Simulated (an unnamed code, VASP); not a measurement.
# SiSe2: VASP beside the unnamed code

Wanted: the spread between two codes on one cell, functional and k mesh. The cell is taken from a series of runs on this material, whose earlier steps may have relaxed, scaled, displaced or heated it; both programs get it as it stands.

Program: the unnamed code. Level of theory: plane waves, with VASP 6.6.1 beside it; PBE. Results are calculated unless marked as measured.

### Step 1. Starting point

The cell holds 3 atoms: 1 Si and 2 Se. Its edges and angles: a = 3.539 Å, b = 3.462 Å, c = 30.460 Å, α = 90.0°, β = 90.0°, γ = 120.7°. Vacuum lies along c.

### Step 2. The unnamed code: zone-centre phonons, PBE

The unnamed code runs on its PAW soft_1 files.

Second derivatives magnify differences that forces hide, and they need a tight electronic threshold.

File input.yaml:

```yaml
crystal:
  lattice:
    - [3.5389911136, 0.0, 0.0]
    - [-1.7694955568, 2.9755885516, 0.0]
    - [0.0, 0.0, 30.46]
  atoms:
    - { symbol: Si, position: [0.3333782683, 0.6667565367, 0.3282994091] }
    - { symbol: Se, position: [0.6666441992, 0.3332883983, 0.3804508889] }
    - { symbol: Se, position: [0.6666441992, 0.3332883983, 0.2761479293] }
  periodic: [true, true, false]
kpoints:
  mp_grid: { grid: [15, 15, 1] }
hamiltonian:
  xc: pbe
  pseudopotentials: { kind: paw, paw: { folder: soft_1 } }
scf:
  occupations: { method: methfessel_paxton, width: 0.2 }
output:
  eigenvalues: true
phonons:
  method: dfpt
```

Launch:

```
> dft run input.yaml --threads 4 --pin off --max-ram 16384MiB --backend cpu --events-out ev --progress --plain --runs-dir out
```

Numbers of over 12 decimals in the logs are rounded to 6 here.

The log of the run:

```text
Warning: crystal.symmetry: narrowed to the stabiliser of the run's FFT grids — unitary ops 4 → 2. A phonons.method: dfpt run fills in the rows of the dynamical matrix that it does not solve by its symmetry operations, which is exact only for operations that map its FFT grids onto themselves: filled in by any other, the frequencies could depend on the order in which like atoms are typed, or, by more than the grids' own error, on where the crystal sits among the grids' points. Excluded: 2 operations. The run can therefore solve more perturbations, solve them on more k-points, or both, and cost more. [rest of the remark cut]
Engine: dft, aarch64-unknown-linux-gnu
Pseudopotentials: kind: paw
Pseudopotential: Si, paw, valence charge 4, recommended cutoff 420 eV (normal), soft_1/Si.paw
Pseudopotential: Se, paw, valence charge 16, recommended cutoff 420 eV (normal), soft_1/Se.paw
Functional definition: PBE
  parameter kappa = 0.804
  parameter beta = 0.066725
  exchange = pbe_x(kappa = kappa, mu = beta*pi^2/3)
  correlation = pbe_c(beta = beta)
Crystal: 3 atoms, lattice volume = 320.762 Å³
Basis set: ecut = 420 eV, 6233 PW (Γ), exchange–correlation on 48×48×432 points (8 copies of the dense FFT grid, shifted against one another)
Bands: 22, of which v1, the nominal top of the filled ones, is band 18 counted from 1 (17 counted from 0)
Symmetry: 4 space group operations
k-points: 64 of 225 (irreducible under 2 space group operations, time reversal used)
Non-local potential: Si, projectors of the file, l = 0: 2, l = 1: 2, l = 2: 1
Non-local potential: Se, projectors of the file, l = 0: 2, l = 1: 2, l = 2: 3, l = 3: 1
PAW form: soft (Blöchl's): semilocal exchange-correlation on the pseudo side does not see the compensation charge
PAW one-centre angular grid: Si, 110 points (default); XC on 64 Gauss nodes
PAW one-centre angular grid: Se, 590 points (default); XC on 64 Gauss nodes
Initial density: superposition of atomic densities (neutral atoms: chi_scale 0, normalization atom)
Initial wavefunctions: pseudopotential atomic-orbital guess
Functional: x = pbe(κ = 0.804, μ = 0.219515), c = pbe(β = 0.066725)
iter 1 solved again at ethr=1.91e-3 eV; its pass at ethr=3.10e-3 eV (dr2=6.87e-1 eV) is discarded
SCF iter   1: F=—  HF=-11573.911375 eV  |F-HF|=—  |Δ(HF+E_count)|=         —  Δρ=1.40e-2  dr2=6.93e-1  ethr=1.91e-3  ⟨swp⟩=1.2  Hψ=11825  notcnv=0
preconditioner: auto → LDOS  [metal: Δε(μ)=0.032 eV  Ē_g=9.300 eV  σ=0.200 eV  W_gap=0.13  n_scr=18 (ndim 8)  ℏωp=8.3 eV  f_vac=0.763  D(μ)=1.11/eV (n_scr^D=6)  β→1.0]
SCF iter   2: F=—  HF=-11573.769933 eV  |F-HF|=—  |Δ(HF+E_count)|=   1.41e-1  S|Δr|=    0.00e0  Δρ=4.11e-3  dr2=8.35e-2  ethr=1.91e-3  ⟨swp⟩=3.2  Hψ=2726  notcnv=0
SCF iter   3: F=—  HF=-11573.750120 eV  |F-HF|=—  |Δ(HF+E_count)|=   1.98e-2  S|Δr|=    0.00e0  Δρ=1.49e-3  dr2=1.93e-2  ethr=2.32e-4  ⟨swp⟩=3.9  Hψ=3982  notcnv=0
SCF iter   4: F=—  HF=-11573.744320 eV  |F-HF|=—  |Δ(HF+E_count)|=   5.80e-3  S|Δr|=    0.00e0  Δρ=3.02e-4  dr2=5.13e-4  ethr=5.37e-5  ⟨swp⟩=3.4  Hψ=2664  notcnv=0
SCF iter   5: F=—  HF=-11573.744256 eV  |F-HF|=—  |Δ(HF+E_count)|=   6.36e-5  S|Δr|=    0.00e0  Δρ=6.82e-5  dr2=2.34e-5  ethr=1.43e-6  ⟨swp⟩=2.8  Hψ=2819  notcnv=0
SCF iter   6: F=—  HF=-11573.744267 eV  |F-HF|=—  |Δ(HF+E_count)|=   1.02e-5  S|Δr|=    0.00e0  Δρ=2.48e-5  dr2=2.95e-6  ethr=6.49e-8  ⟨swp⟩=3.0  Hψ=3003  notcnv=0
SCF iter   7: F=—  HF=-11573.744299 eV  |F-HF|=—  |Δ(HF+E_count)|=   3.24e-5  S|Δr|=    0.00e0  Δρ=4.85e-6  dr2=1.26e-7  ethr=8.20e-9  ⟨swp⟩=3.0  Hψ=3178  notcnv=0
SCF iter   8: F=—  HF=-11573.744299 eV  |F-HF|=—  |Δ(HF+E_count)|=   1.35e-7  S|Δr|=    0.00e0  Δρ=1.04e-6  dr2=3.61e-9  ethr=3.50e-10  ⟨swp⟩=3.0  Hψ=2989  notcnv=0
SCF iter   9: F=—  HF=-11573.744299 eV  |F-HF|=—  |Δ(HF+E_count)|=   1.53e-8  S|Δr|=    0.00e0  Δρ=1.41e-7  dr2=8.08e-11  ethr=1.00e-11  ⟨swp⟩=3.3  Hψ=2532  notcnv=0
SCF iter  10: F=—  HF=-11573.744299 eV  |F-HF|=—  |Δ(HF+E_count)|=  8.88e-10  S|Δr|=    0.00e0  Δρ=5.48e-8  dr2=1.67e-11  ethr=1.00e-12  ⟨swp⟩=15.0  Hψ=11036  notcnv=0
SCF iter  11: F=-11573.744299 eV  HF=-11573.744299 eV  |F-HF|=7.28e-11  |Δ(HF+E_count)|=  7.64e-11  S|Δr|=    0.00e0  Δρ=1.14e-8  dr2=1.17e-12  ethr=1.00e-12  ⟨swp⟩=8.0  Hψ=7017  notcnv=0
SCF 1 converged in 11 iterations: F = -11573.744299 eV  dr2 = 1.17e-12
  greatest PAW one-centre occupation: 1.000 electrons in one spin orbital (limit 2), on the Se atom at site 2 (counted from 0), in its partial waves of l = 2
DFPT response loops at Γ: preconditioner auto → none (partly filled bands, converged f_vac=0.766); β = 0.50; Broyden in place of MSR1
SCF converged after 11 iterations
Stability not checked: this state was not tested for a lower state beside it, because cold or Methfessel-Paxton smearing, or corrected tetrahedra, fill the levels in a way that the test cannot read (fill_not_monotonic; see scf.lower_state_search)
Free energy (F): -11573.744299 eV
Harris-Foulkes:  -11573.744299 eV  (|F-HF|=7.28e-11)
Internal energy: -11573.743575 eV  (E = F + TS)
E sigma→0 (E₀):  -11573.744118 eV
Entropy (-TS):   -0.000725 eV (-0.242 meV/atom)
Fermi energy:    -5.316120 eV
Step filling:    the computed levels leave a gap of 0.0063 eV = 0.0 smearing widths at the electron count; against every level under it full and every level over it empty, smearing changes F+E_penalty+E_count by +0.372 meV and its σ→0 estimate by +0.553 meV
--- Per-component energies (eV) ---
  E_band       = -1238.172930
  E_kinetic    = 261.421227
  E_local      = -70140.546904  (includes V_loc(G=0)·N_el)
  E_nonlocal   = -687.607084
  E_hartree    = 34967.078356
  E_xc         = -225.829381
  E_vxc        = -227.474675  (∫ρ·V_xc dr)
  E_paw        = -4771.401935  (= ΣΔE_a)
  E_vpaw       = -378.121564  (= ΣTr[D̂ρ^β])
  E_aug_tail   = -0.000749  (compensation charges beyond the density's cutoff)
  E_ewald      = 29023.142896
  E_smearing   = -0.000725  (= −TS)
  E_closure    = -0.000000  (closes the sum)
  Σ components = -11573.744299   (vs F -11573.744299, Δ=0.00e0)
--- Band table (eV; the first three rows and the last of 64) ---
  k-point 0: bands = [... 14 lower, -6.4679, -6.2919, -5.0606, -4.9024, -4.3963, -2.1189, -1.7672, -1.3640]
  k-point 1: bands = [... 14 lower, -6.8912, -6.6029, -5.3077, -5.1409, -4.0091, -1.9478, -1.9164, -1.0815]
  k-point 2: bands = [... 14 lower, -7.5502, -6.9352, -6.1540, -5.3540, -3.7392, -2.0475, -1.5420, -0.6242]
  k-point 63: bands = [... 14 lower, -9.7229, -9.5604, -7.5140, -6.0960, -4.3214, -2.3629, -0.5523, -0.0469]
--- Phonons (Γ-DFPT): 9 representative perturbations + reference, on 64 of 225 k-points (Σ response iterations 34) ---
  ASR residual: 1.362e-5 → 0.000e0 eV/Å²; symmetrization residual: 1.802e-6 eV/Å²
  The last average, over the group as it would stand without the narrowing to the FFT grids, took up to 1.345e-6 eV/Å² of the zone centre's force constants
  ASR residual per site (eV/Å²): 1.36e-5 3.03e-6 2.51e-6
  Γ frequencies (cm⁻¹): -118.05 -112.51 0.00 0.00 0.00 177.23 199.78 222.82 355.33
  non-analytic LO–TO correction: not included (Born effective charges unavailable; polar crystals: no LO–TO splitting at Γ)
```

Run time: 2.1 min. Hardware: 4 threads of Arm Neoverse V1, shared host; peak memory 1.7 GiB.

Reading the cycles: dr2 is the Hartree energy of the density residual (eV), the measure of convergence; HF is the Harris–Foulkes estimate of the energy, which meets the free energy F at convergence.

[end of part 1 of 2]

[Lines on the potential files, build, host, timing and source positions are cut from VASP's logs without a mark.]

[Logs are printed without paths, hosts, clocks, repeated set-up lines and the standing remarks that a program may print on its own settings, such as how far it seeks lower states.]

[Hosts, paths, dates, database ids (printed as entryN), source tags and the programs' standing remarks are cut or masked in the printed files.]

[VASP runs that did not converge can be left out without a line of their own.]
